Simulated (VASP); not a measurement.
# Driving VASP from ASE on LaAgSb2, part 3 of 4

Do ASE scripts that read LaAgSb2 from different structure formats give one answer, and do several routes find one equilibrium volume? All runs use LDA. Left out of this account: at least 1 further run (self-consistent run: a reference on another mesh). The start is a computed cell from the Materials Project.

VASP 6.6.1; LDA; plane waves and PAW (La, Ag, Sb).

So far. Step 3 (Total energy, forces and stress (LDA, through ASE), try …): The energy lies +5.82 meV an atom from the first script, on another mesh.

## 4. Relaxing cell and atoms (LDA, through ASE)

Properties are meant for the cell that this level of theory prefers, so cell and atoms are relaxed first (ISIF = 3) until forces and stress are small; EDIFFG sets the threshold.

run.py

```python
import numpy as np
from ase.calculators.vasp import Vasp
from ase import Atoms

atoms = Atoms(['La', 'La', 'Ag', 'Ag', 'Sb', 'Sb', 'Sb', 'Sb'],
              cell=[[4.40346175, 0.0, 0.0], [0.0, 4.40346175, 0.0], [0.0, 0.0, 11.06681976]],
              scaled_positions=[[0.0, 0.5, 0.262993], [0.5, 0.0, 0.737007], [0.0, 0.0, 0.0], [0.5, 0.5, 0.0], [0.0, 0.5, 0.83331236], [0.5, 0.0, 0.16668764], [0.0, 0.0, 0.5], [0.5, 0.5, 0.5]],
              pbc=True)

calc = Vasp(
    xc='lda',
    pp='LDA',
    prec='Accurate',
    encut=400,
    ediff=1e-06,
    nelm=100,
    ismear=-1,
    sigma=0.05,
    lreal=False,
    algo='Normal',
    nbands=40,
    lasph=True,
    lorbit=11,
    lwave=False,
    lcharg=False,
    kpar=8,
    ibrion=2,
    nsw=60,
    isif=3,
    ediffg=-0.01,
    pp_version='64',
    setups={'La': '', 'Ag': '', 'Sb': ''},
    kpts=(7, 7, 3),
    gamma=True,
    txt='vasp.out',
)
atoms.calc = calc

print("energy (eV):", round(atoms.get_potential_energy(), 6))
print("Fermi level (eV):", round(calc.get_fermi_level(), 4))
print("forces (eV/A):")
print(np.round(atoms.get_forces(), 4))
print("stress (GPa, Voigt, tension positive):", np.round(atoms.get_stress() * 160.21766, 3))
print("cell (A, degrees):", np.round(atoms.cell.cellpar(), 4))
print("volume (A^3):", round(atoms.get_volume(), 4))
print("positions:")
print(np.round(atoms.get_scaled_positions(), 5))
```

The projector-augmented-wave data sets are La, Ag and Sb (LDA family, release 64).

Run with:

```
> export ASE_VASP_COMMAND="mpirun -np 8 vasp_std"
> python run.py
```

The log of the run:

```text
energy (eV): -44.23647
Fermi level (eV): 8.6462
forces (eV/A):
[[ 0.     -0.      0.0049]
 [-0.      0.     -0.0049]
 [ 0.      0.      0.    ]
 [-0.     -0.      0.    ]
 [-0.      0.     -0.0019]
 [ 0.     -0.      0.0019]
 [ 0.     -0.      0.    ]
 [ 0.      0.      0.    ]]
stress (GPa, Voigt, tension positive): [ 0.002  0.002 -0.03  -0.     0.    -0.   ]
cell (A, degrees): [ 4.3558  4.3558 10.4911 90.     90.     90.    ]
volume (A^3): 199.0485
positions:
[[0.      0.5     0.25872]
 [0.5     0.      0.74128]
 [0.      0.      0.     ]
 [0.5     0.5     0.     ]
 [0.      0.5     0.83059]
 [0.5     0.      0.16941]
 [0.      0.      0.5    ]
 [0.5     0.5     0.5    ]]
```

The job ended after 1.9 min (8 MPI ranks of Intel Xeon 6975P-C (Granite Rapids), shared host; peak memory 2.6 GiB).

ASE turned this into the INCAR:

```
ENCUT = 400.000000
SIGMA = 0.050000
EDIFF = 1.00e-06
EDIFFG = -1.00e-02
ALGO = Normal
PREC = Accurate
IBRION = 2
ISIF = 3
ISMEAR = -1
KPAR = 8
LORBIT = 11
NBANDS = 40
NELM = 100
NSW = 60
LASPH = .TRUE.
LCHARG = .FALSE.
LWAVE = .FALSE.
LREAL = .FALSE.
```

ASE turned this into the KPOINTS:

```
KPOINTS created by Atomic Simulation Environment
0
Gamma
7 7 3
0 0 0
```

vasp.out:

```text
[banner, memory and clock lines left out]
running    8 mpi-ranks, on    1 nodes
 distrk:  each k-point on    1 cores,    8 groups
 distr:  one band on    1 cores,    1 groups

 POSCAR found type information on POSCAR LaAgSb
 POSCAR found :  3 types and       8 ions
 [... a notice as in an earlier step ...]

 LDA part: xc-table for (Slater(with rela. corr.)+CA(PZ))
 , standard interpolation
 POSCAR, INCAR and KPOINTS ok, starting setup
 FFT: planning ... GRIDC
 FFT: planning ... GRID_SOFT
 FFT: planning ... GRID
 WAVECAR not read
 entering main loop
       N       E                     dE             d eps       ncg     rms          rms(c)
DAV:   1     0.548065110975E+03    0.54807E+03   -0.19804E+04  1600   0.155E+03
DAV:   2     0.824356138075E+02   -0.46563E+03   -0.42997E+03  1944   0.324E+02
DAV:   3    -0.233027083590E+02   -0.10574E+03   -0.10053E+03  2296   0.160E+02
[... 4 lines left out ...]
DAV:   8    -0.440007667628E+02    0.49743E-01   -0.74261E-01  2744   0.516E+00    0.162E+00
DAV:   9    -0.439867501246E+02    0.14017E-01   -0.88699E-02  2600   0.223E+00    0.248E-01
DAV:  10    -0.439862591523E+02    0.49097E-03   -0.15007E-02  2912   0.744E-01    0.132E-01
DAV:  11    -0.439863210807E+02   -0.61928E-04   -0.10115E-03  2568   0.178E-01    0.432E-02
DAV:  12    -0.439863259143E+02   -0.48336E-05   -0.22336E-04  2840   0.100E-01    0.161E-02
DAV:  13    -0.439863275937E+02   -0.16793E-05   -0.22633E-05  2432   0.260E-02    0.571E-03
DAV:  14    -0.439863276018E+02   -0.80981E-08   -0.26283E-06  1576   0.121E-02
   1 F= -.43986328E+02 E0= -.43975855E+02  d E =-.439863E+02
 curvature:   0.00 expect dE= 0.000E+00 dE for cont linesearch  0.000E+00
 trial: gam= 0.00000 g(F)=  0.382E-02 g(S)=  0.744E+00 ort = 0.000E+00 (trialstep = 0.100E+01)
 search vector abs. value=  0.748E+00
 bond charge predicted
       N       E                     dE             d eps       ncg     rms          rms(c)
DAV:   1    -0.510823015444E+02   -0.70960E+01   -0.15029E+02  2056   0.867E+01    0.171E+01
DAV:   2    -0.450395436862E+02    0.60428E+01   -0.36184E+01  2504   0.607E+01    0.685E+00
DAV:   3    -0.443426501701E+02    0.69689E+00   -0.35651E+00  2512   0.165E+01    0.285E+00
DAV:   4    -0.441079737012E+02    0.23468E+00   -0.17563E+00  2648   0.794E+00    0.129E+00
DAV:   5    -0.440901595261E+02    0.17814E-01   -0.29757E-01  2704   0.432E+00    0.772E-01
DAV:   6    -0.440924639270E+02   -0.23044E-02   -0.50221E-02  2792   0.130E+00    0.368E-01
DAV:   7    -0.440918393963E+02    0.62453E-03   -0.15779E-02  2816   0.886E-01    0.175E-01
DAV:   8    -0.440921231101E+02   -0.28371E-03   -0.24715E-03  2656   0.290E-01    0.605E-02
DAV:   9    -0.440921505121E+02   -0.27402E-04   -0.33956E-04  2856   0.126E-01    0.596E-02
DAV:  10    -0.440921447465E+02    0.57656E-05   -0.38256E-05  2640   0.394E-02    0.196E-02
DAV:  11    -0.440921435029E+02    0.12436E-05   -0.13023E-05  2424   0.201E-02    0.681E-03
DAV:  12    -0.440921433338E+02    0.16906E-06   -0.11573E-06  1304   0.111E-02
   2 F= -.44092143E+02 E0= -.44085396E+02  d E =-.105816E+00
[... from here on, the cycles between the ionic steps are left out ...]
   3 F= -.44217993E+02 E0= -.44209678E+02  d E =-.231666E+00
   4 F= -.44217944E+02 E0= -.44209674E+02  d E =-.231617E+00
   5 F= -.44231336E+02 E0= -.44221954E+02  d E =-.133920E-01
   6 F= -.44246240E+02 E0= -.44233441E+02  d E =-.282957E-01
   7 F= -.44248104E+02 E0= -.44234968E+02  d E =-.186389E-02
   8 F= -.44248338E+02 E0= -.44235288E+02  d E =-.209814E-02
   9 F= -.44249151E+02 E0= -.44236376E+02  d E =-.812700E-03
 trial-energy change:   -0.000813  1 .order   -0.000851   -0.002918    0.001216
 step:   0.9718(harm=  0.9884)  dis= 0.00598  next Energy=   -44.249338 (dE=-0.100E-02)
 bond charge predicted
       N       E                     dE             d eps       ncg     rms          rms(c)
DAV:   1    -0.442500620242E+02   -0.91082E-03   -0.58442E-02  2384   0.164E+00    0.195E-01
DAV:   2    -0.442494319624E+02    0.63006E-03   -0.49851E-03  2424   0.561E-01    0.740E-02
DAV:   3    -0.442493649869E+02    0.66976E-04   -0.43800E-04  2840   0.154E-01    0.425E-02
DAV:   4    -0.442493393800E+02    0.25607E-04   -0.79289E-05  2792   0.550E-02    0.130E-02
DAV:   5    -0.442493366531E+02    0.27269E-05   -0.16480E-05  2520   0.289E-02    0.974E-03
DAV:   6    -0.442493367737E+02   -0.12062E-06   -0.30001E-06  1696   0.140E-02
  10 F= -.44249337E+02 E0= -.44236470E+02  d E =-.998807E-03
 curvature:  -0.78 expect dE=-0.852E-05 dE for cont linesearch -0.123E-06
 trial: gam= 0.01771 g(F)=  0.265E-05 g(S)=  0.823E-05 ort =-0.228E-04 (trialstep = 0.131E+01)
 search vector abs. value=  0.111E-04
 reached required accuracy - stopping structural energy minimisation
```

From OUTCAR (step 4):

```text
 Found     20 irreducible k-points:

   NELECT =      64.0000    total number of electrons

 E-fermi :   8.6462

 k-point     1 :       0.0000    0.0000    0.0000
  band No.  band energies     occupation
    ...
     26       5.7806      2.00000
     27       7.2785      2.00000
     28       7.2785      2.00000
     29       7.4472      2.00000
     30       8.0825      1.99997
     31       8.9860      0.00223
     32       9.0800      0.00034
     33       9.0800      0.00034
     34      10.1024      0.00000
     35      10.5559      0.00000
    ...

 k-point     2 :       0.1429    0.0000    0.0000
  band No.  band energies     occupation
    ...
     28       7.2878      2.00000
     29       7.3475      2.00000
     30       8.3629      1.99309
     31       8.5404      1.78475
     32       8.6978      0.52473
     33       9.4739      0.00000
     34      10.0124      0.00000
     35      10.3894      0.00000
     36      10.4973      0.00000
     37      10.5856      0.00000
    ...

  Total       -0.0023265     -0.0023265      0.0367885      0.0000000      0.0000000     -0.0000000
  in kB       -0.0187264     -0.0187264      0.2961173      0.0000000      0.0000000     -0.0000000
  external PRESSURE =       0.0862215 kB  Pullay stress =       0.0000000 kB

  energy-cutoff  :      400.00
  volume of cell :      199.05
      direct lattice vectors                 reciprocal lattice vectors
     4.355806182 -0.000000000  0.000000000     0.229578626  0.000000000 -0.000000000
     0.000000000  4.355806182  0.000000000    -0.000000000  0.229578626  0.000000000
     0.000000000 -0.000000000 10.491117153    -0.000000000  0.000000000  0.095318734

 POSITION                                       TOTAL-FORCE (eV/Angst)
 -----------------------------------------------------------------------------------
      0.00000      2.17790      2.71430         0.000000     -0.000000      0.004896
      2.17790      4.35581      7.77682        -0.000000      0.000000     -0.004896
      0.00000      0.00000      0.00000         0.000000      0.000000      0.000000
      2.17790      2.17790      0.00000        -0.000000     -0.000000      0.000000
      0.00000      2.17790      8.71380        -0.000000      0.000000     -0.001863
      2.17790      4.35581      1.77732         0.000000     -0.000000      0.001863
      0.00000     -0.00000      5.24556         0.000000     -0.000000      0.000000
      2.17790      2.17790      5.24556         0.000000      0.000000      0.000000
 -----------------------------------------------------------------------------------
    total drift:                                0.000000      0.000000      0.000000

  FREE ENERGIE OF THE ION-ELECTRON SYSTEM (eV)
  ---------------------------------------------------
  free  energy   TOTEN  =       -44.2493367737 eV

  energy  without entropy=      -44.2236031322  energy(sigma->0) =      -44.23646995

 reached required accuracy - stopping structural energy minimisation

 total charge
# of ion       s       p       d       f       tot
--------------------------------------------------
    1        2.026   5.629   0.780   0.160   8.595
    2        2.026   5.629   0.780   0.160   8.595
    3        0.427   0.377   9.138   0.000   9.943
    4        0.427   0.377   9.138   0.000   9.943
    5        1.136   1.364   0.036   0.000   2.536
    6        1.136   1.364   0.036   0.000   2.536
    7        1.181   1.256   0.036   0.000   2.473
    8        1.181   1.256   0.036   0.000   2.473
--------------------------------------------------
tot          9.540  17.254  19.980   0.320  47.094

[... 8 parts as in an earlier step ...]

[... 5 further parts left out ...]
```

CONTCAR:

```
La Ag Sb
   1.00000000000000
     4.3558061820212419   -0.0000000000000000    0.0000000000000000
     0.0000000000000000    4.3558061820212419    0.0000000000000000
     0.0000000000000000   -0.0000000000000000   10.4911171526774059
  La              Ag              Sb
     2     2     4
Direct
     0.0000000000000000    0.5000000000000000    0.2587237313756221
     0.5000000000000000    1.0000000000000000    0.7412762686243778
     0.0000000000000000    0.0000000000000000    0.0000000000000000
     0.5000000000000000    0.5000000000000000    0.0000000000000000
     0.0000000000000000    0.5000000000000000    0.8305881858901792
     0.5000000000000000    1.0000000000000000    0.1694118141098207
     0.0000000000000000    0.0000000000000000    0.5000000000000000
     0.5000000000000000    0.5000000000000000    0.5000000000000000
```

The run keeps the 16 symmetry operations of its start, so it cannot find a distortion of lower symmetry.

Relaxation path:

```csv
step,energy less that of the first step (eV),largest force (eV/Å),pressure (GPa),volume (Å³)
1,0.0000,0.1624,-4.77,214.59
2,-0.1058,0.4036,4.51,190.71
3,-0.2317,0.1569,0.02,200.26
4,-0.2316,0.1569,0.12,199.98
5,-0.2450,0.1494,0.13,199.69
6,-0.2599,0.1132,0.19,198.73
7,-0.2618,0.0272,-0.34,199.92
8,-0.2620,0.0487,-0.23,199.63
9,-0.2628,0.0295,0.09,198.79
10,-0.2630,0.0049,0.01,199.05
```

```csv
"conventional cell, symmetrised",before,after,change
a (Å),4.403,4.356,-1.1 %
b (Å),4.403,4.356,-1.1 %
c (Å),11.067,10.491,-5.2 %
volume (Å³/atom),26.82,24.88,-7.2 %
```

The atoms that moved most (Å, as changes of fractional coordinates times the final cell):

```csv
atom,dx,dy,dz,length
La1,0.000,0.000,-0.045,0.045
La2,0.000,0.000,0.045,0.045
Sb5,0.000,0.000,-0.029,0.029
Sb6,0.000,0.000,0.029,0.029
```

The relaxed structure:

```
La Ag Sb
1.0
     4.35581    0.00000    0.00000
     0.00000    4.35581    0.00000
     0.00000    0.00000   10.49112
La Ag Sb
2 2 4
Direct
  0.00000 0.50000 0.25872
  0.50000 0.00000 0.74128
  0.00000 0.00000 0.00000
  0.50000 0.50000 0.00000
  0.00000 0.50000 0.83059
  0.50000 0.00000 0.16941
  0.00000 0.00000 0.50000
  0.50000 0.50000 0.50000
```

Numbers from this step:

| Property | Result |
| --- | --- |
| irreducible k-points | 20 |
| free energy (TOTEN) | -44.25 eV |
| energy at zero smearing | -44.24 eV |
| Fermi energy | 8.646 eV |
| pressure | 0.008622 GPa |
| SCF cycles over all ionic steps | 85 |

It ends with a largest force of 0.005 eV/Å and a pressure of 0.01 GPa.

## 5. Energy against volume, from ASE (LDA)

An ASE loop scales the volume at fixed shape and fractional positions and fits the energies, which gives the bulk modulus of a clamped cell from energies alone.

run.py

```python
import numpy as np
from ase.calculators.vasp import Vasp
from ase.io import read
from ase.eos import EquationOfState
from ase.units import GPa

atoms = read('structure.vasp')

calc = Vasp(
    xc='lda',
    pp='LDA',
    prec='Accurate',
    encut=400,
    ediff=1e-06,
    nelm=100,
    ismear=-1,
    sigma=0.05,
    lreal=False,
    algo='Normal',
    nbands=40,
    lasph=True,
    lorbit=11,
    lwave=False,
    lcharg=False,
    kpar=8,
    isif=2,
    pp_version='64',
    setups={'La': '', 'Ag': '', 'Sb': ''},
    kpts=(7, 7, 3),
    gamma=True,
    txt='vasp.out',
)
atoms.calc = calc

cell, volumes, energies = atoms.get_cell(), [], []
for x in [0.94, 0.96, 0.98, 1.0, 1.02, 1.04, 1.06]:
    atoms.set_cell(cell * x ** (1 / 3), scale_atoms=True)
    volumes.append(atoms.get_volume())
    energies.append(atoms.get_potential_energy())
    print(f"{x:.2f}  V = {volumes[-1]:.4f} A^3  E = {energies[-1]:.6f} eV")
v0, e0, b0 = EquationOfState(volumes, energies, eos="birchmurnaghan").fit()
print(f"V0 = {v0:.4f} A^3  E0 = {e0:.6f} eV  B0 = {b0 / GPa:.2f} GPa")
```

structure.vasp

```
LaAgSb2
1.0
    4.4034617500      0.0000000000      0.0000000000
    0.0000000000      4.4034617500      0.0000000000
    0.0000000000      0.0000000000     11.0668197600
La Ag Sb
2 2 4
Direct
    0.0000000000      0.5000000000      0.2629930000
    0.5000000000      0.0000000000      0.7370070000
    0.0000000000      0.0000000000      0.0000000000
    0.5000000000      0.5000000000      0.0000000000
    0.0000000000      0.5000000000      0.8333123600
    0.5000000000      0.0000000000      0.1666876400
    0.0000000000      0.0000000000      0.5000000000
    0.5000000000      0.5000000000      0.5000000000
```

The log of the run:

```text
<dir> UserWarning: The minimum volume of your fit is not in your volumes.  You may not have a minimum in your dataset!
  warnings.warn(
0.94  V = 201.7154 A^3  E = -44.196824 eV
0.96  V = 206.0073 A^3  E = -44.161202 eV
0.98  V = 210.2991 A^3  E = -44.085987 eV
1.00  V = 214.5909 A^3  E = -43.975855 eV
1.02  V = 218.8827 A^3  E = -43.834816 eV
1.04  V = 223.1745 A^3  E = -43.666491 eV
1.06  V = 227.4663 A^3  E = -43.474235 eV
V0 = 200.3863 A^3  E0 = -44.199023 eV  B0 = 81.08 GPa
```

The job ended after 96 s (8 MPI ranks; peak memory 2.5 GiB; 12 min of CPU time).

ASE turned this into the INCAR:

```
ENCUT = 400.000000
SIGMA = 0.050000
EDIFF = 1.00e-06
ALGO = Normal
PREC = Accurate
ISIF = 2
ISMEAR = -1
KPAR = 8
LORBIT = 11
NBANDS = 40
NELM = 100
LASPH = .TRUE.
LCHARG = .FALSE.
LWAVE = .FALSE.
LREAL = .FALSE.
```

The KPOINTS that ASE wrote:

```
KPOINTS created by Atomic Simulation Environment
0
Gamma
7 7 3
0 0 0
```

vasp.out (the last of its runs):

```text
[banner, memory and clock lines left out]
running    8 mpi-ranks, on    1 nodes
 distrk:  each k-point on    1 cores,    8 groups
 distr:  one band on    1 cores,    1 groups

 POSCAR found type information on POSCAR LaAgSb
 POSCAR found :  3 types and       8 ions
 [... a notice as in an earlier step ...]

 LDA part: xc-table for (Slater(with rela. corr.)+CA(PZ))
 , standard interpolation
 POSCAR, INCAR and KPOINTS ok, starting setup
 FFT: planning ... GRIDC
 FFT: planning ... GRID_SOFT
 FFT: planning ... GRID
 WAVECAR not read
 WARNING: random wavefunctions but no delay for mixing, default for NELMDL
 entering main loop
       N       E                     dE             d eps       ncg     rms          rms(c)
DAV:   1     0.545849057557E+03    0.54585E+03   -0.19549E+04  1600   0.152E+03
DAV:   2     0.861942538573E+02   -0.45965E+03   -0.42810E+03  1936   0.318E+02
DAV:   3    -0.215394013639E+02   -0.10773E+03   -0.10202E+03  2312   0.161E+02
DAV:   4    -0.429702191263E+02   -0.21431E+02   -0.20133E+02  3104   0.649E+01
DAV:   5    -0.448969151214E+02   -0.19267E+01   -0.18114E+01  2872   0.197E+01    0.939E+00
DAV:   6    -0.435293303263E+02    0.13676E+01   -0.19540E+01  2768   0.308E+01    0.792E+00
DAV:   7    -0.435391286707E+02   -0.97983E-02   -0.26910E+00  2584   0.111E+01    0.440E+00
DAV:   8    -0.434990260021E+02    0.40103E-01   -0.63526E-01  2720   0.458E+00    0.145E+00
DAV:   9    -0.434864271294E+02    0.12599E-01   -0.81830E-02  2736   0.208E+00    0.206E-01
DAV:  10    -0.434862802986E+02    0.14683E-03   -0.10731E-02  2864   0.578E-01    0.109E-01
DAV:  11    -0.434863242409E+02   -0.43942E-04   -0.74827E-04  2624   0.156E-01    0.418E-02
DAV:  12    -0.434863238679E+02    0.37296E-06   -0.16204E-04  2776   0.862E-02    0.956E-03
DAV:  13    -0.434863253245E+02   -0.14566E-05   -0.19443E-05  2600   0.239E-02    0.452E-03
DAV:  14    -0.434863253849E+02   -0.60469E-07   -0.17458E-06  1480   0.104E-02
   1 F= -.43486325E+02 E0= -.43474235E+02  d E =-.241799E-01
```

From OUTCAR (step 5):

```text
   ENCUT  =  400.0 eV  29.40 Ry    5.42 a.u.   7.32  7.32 18.40*2*pi/ulx,y,z

   NELECT =      64.0000    total number of electrons

 E-fermi :   7.0113

 k-point     1 :       0.0000    0.0000    0.0000
  band No.  band energies     occupation
    ...
     26       4.4251      2.00000
     27       5.9661      2.00000
     28       5.9661      2.00000
     29       6.2084      2.00000
     30       6.4101      1.99999
     31       7.3749      0.00139
     32       7.3749      0.00139
     33       7.4679      0.00022
     34       8.3383      0.00000
     35       8.5262      0.00000
    ...

  Total      -10.7640777    -10.7640777    -11.0824774      0.0000000      0.0000000     -0.0000000
  in kB      -75.8176375    -75.8176375    -78.0603108      0.0000000      0.0000000     -0.0000000
  external PRESSURE =     -76.5651952 kB  Pullay stress =       0.0000000 kB

 POSITION                                       TOTAL-FORCE (eV/Angst)
 -----------------------------------------------------------------------------------
      0.00000      2.24491      2.96758         0.000000     -0.000000     -0.078931
      2.24491      0.00000      8.31629        -0.000000     -0.000000      0.078931
      0.00000      0.00000      0.00000        -0.000000      0.000000      0.000000
      2.24491      2.24491      0.00000         0.000000     -0.000000      0.000000
      0.00000      2.24491      9.40299         0.000000      0.000000      0.314330
      2.24491      0.00000      1.88088        -0.000000     -0.000000     -0.314330
      0.00000      0.00000      5.64194        -0.000000      0.000000      0.000000
      2.24491      2.24491      5.64194        -0.000000     -0.000000      0.000000
 -----------------------------------------------------------------------------------
    total drift:                                0.000000      0.000000      0.000000

  FREE ENERGIE OF THE ION-ELECTRON SYSTEM (eV)
  ---------------------------------------------------
  free  energy   TOTEN  =       -43.4863253849 eV

  energy  without entropy=      -43.4621454804  energy(sigma->0) =      -43.47423543

[... 4 parts as in an earlier step ...]

[... 12 further parts left out ...]
```

The minimum lies outside the volumes of the loop, so the fit is an extrapolation and is not used; the loop should be centred on a relaxed cell.

## Correction: the volumes don't enclose the minimum

The output of the script in step 5 has a warning from the fit:

```text
UserWarning: The minimum volume of your fit is not in your volumes.  You may not have a minimum in your dataset!
```

The volumes run from 201.72 to 227.47 Å³, and the fitted minimum lies outside them, so V0 and B0 are extrapolated. The series was run again and carried on in the same steps to smaller cells, 22 single points in all with the same INCAR and KPOINTS. As before, the given cell is only scaled. These are the seven round the lowest energy:

| volume (Å³) | energy (eV) |
| --- | --- |
| 188.8397 | -44.010644 |
| 193.1316 | -44.127908 |
| 197.4235 | -44.187708 |
| 201.7154 | -44.196824 |
| 206.0073 | -44.161201 |
| 210.2992 | -44.085984 |
| 214.5911 | -43.975849 |

A Birch-Murnaghan fit through them gives V0 = 200.38 Å³ and B0 = 81.0 GPa, where the first fit had 200.39 Å³ and 81.1 GPa. The inner five points alone give 200.38 Å³ and 81.0 GPa, which shows how firm the fit is. The first series took 96 s, and the extended one 7 min. The first run was on 8 MPI ranks of Intel Xeon 6975P-C (Granite Rapids), shared host. The new runs used another build of VASP 6.6.1, on 8 MPI ranks of AMD EPYC (Zen 3) in a virtual machine, shared host.

(Continued in part 4 of 4.)

[Lines on the potential files, build, host, timing and source positions are cut from VASP's logs without a mark.]

[Logs are printed without paths, hosts, clocks, repeated set-up lines and the standing remarks that a program may print on its own settings, such as how far it seeks lower states.]

[Hosts, paths, dates, database ids (printed as entryN), source tags and the programs' standing remarks are cut or masked in the printed files.]

[In band tables of VASP the shares of atoms and orbitals are scaled to a sum of 1 inside the atoms' spheres.]
